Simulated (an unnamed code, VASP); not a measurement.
# Two plane-wave programs on As5S

```
As S
1.0
     0.00000    4.21098    4.21098
     4.21098    0.00000    4.21098
     4.21098    4.21098    0.00000
As S
5 1
Cartesian
  2.1055 2.1055 2.1055
  5.2605 3.1615 3.1615
  5.2605 5.2605 5.2605
  3.1615 3.1615 5.2605
  3.1615 5.2605 3.1615
  0.0000 0.0000 0.0000
```

Change from the starting cell: species swapped into the Be5Pd type (F-43m, No. 216).

Alike in both runs: task relaxation of cell and atoms; functional PBE; k mesh 4 × 4 × 4; occupations gaussian, width 0.1 eV; no spin polarisation.

|  | VASP | unnamed code |
| --- | --- | --- |
| version | VASP 6.6.1 | unnamed code |
| potentials or method | VASP PAW PBE potentials, release 64 (As, S), cutoff 600 eV | scalar-relativistic, plane waves, PAW |
| valence electrons in the cell | 31 | 81 |

```tsv
	VASP	unnamed code	unnamed code less VASP
gap on the k mesh at the Fermi level, each at its own relaxed structure (eV)	none	none	-
relaxed volume (Å³/atom)	20.13	20.13	0.000
relaxed cell length with the largest relative difference (Å)	5.548	5.548	0.0000
```

A gap of «none» marks a metal or a gap that the smearing closes. VASP's potentials hold 31 valence electrons a cell and the unnamed code's 81, so a difference there can come from the potentials and not from the codes.

Noted on VASP's run: the volume moved by over 15 %; too few bands were computed for a metal, which may touch its energy and stress.

How long it took:

|  | VASP | unnamed code |
| --- | --- | --- |
| wall time | not given | 64 s |
| run on | 1 core | 1 thread |
| processor | Intel Xeon Platinum 8559C (Emerald Rapids) | AMD EPYC (Zen 3) |
| launch command | `mpirun -np 1 vasp_std > vasp.out` | `dft run input.yaml --threads 1 --pin off --max-ram 2560MiB --backend cpu --events-out ev --progress --plain --runs-dir out` |

Each time is that of a single run on a host shared with other jobs, which can slow it. The unnamed code's time covers its whole relaxation, of 8 steps. The unnamed code was a development build.

Refining the calculation:

There is a warning in the output of the VASP run above:

```
Your highest band is occupied at some k-points! Unless you are
performing a calculation for an insulator or semiconductor, without
unoccupied bands, you have included TOO FEW BANDS!! Please increase
the parameter NBANDS in file INCAR to ensure that the highest band
is unoccupied at all k-points. It is always recommended to include
a few unoccupied bands to accelerate the convergence of
molecular-dynamics runs (even for insulators or semiconductors),
since the presence of unoccupied bands improves wavefunction
prediction and helps to suppress 'band-crossings'.
```

With 19 bands the highest one wasn't always empty. A run without an empty band can't tell whether further states should be occupied, and if they should, its results are off.

The run was repeated with this line in the INCAR, all else as before:

```
NBANDS = 27
```

The warning no longer appears.

|  | first run | second run |
| --- | --- | --- |
| relaxed volume per atom (Å³) | 20.13 | 20.10 |
| relaxed length of the first cell vector (Å) | 5.548 | 5.546 |

Here the values hardly move, which could only be known by checking.

Both runs used VASP 6.6.1, the later one in a build with local bug fixes.
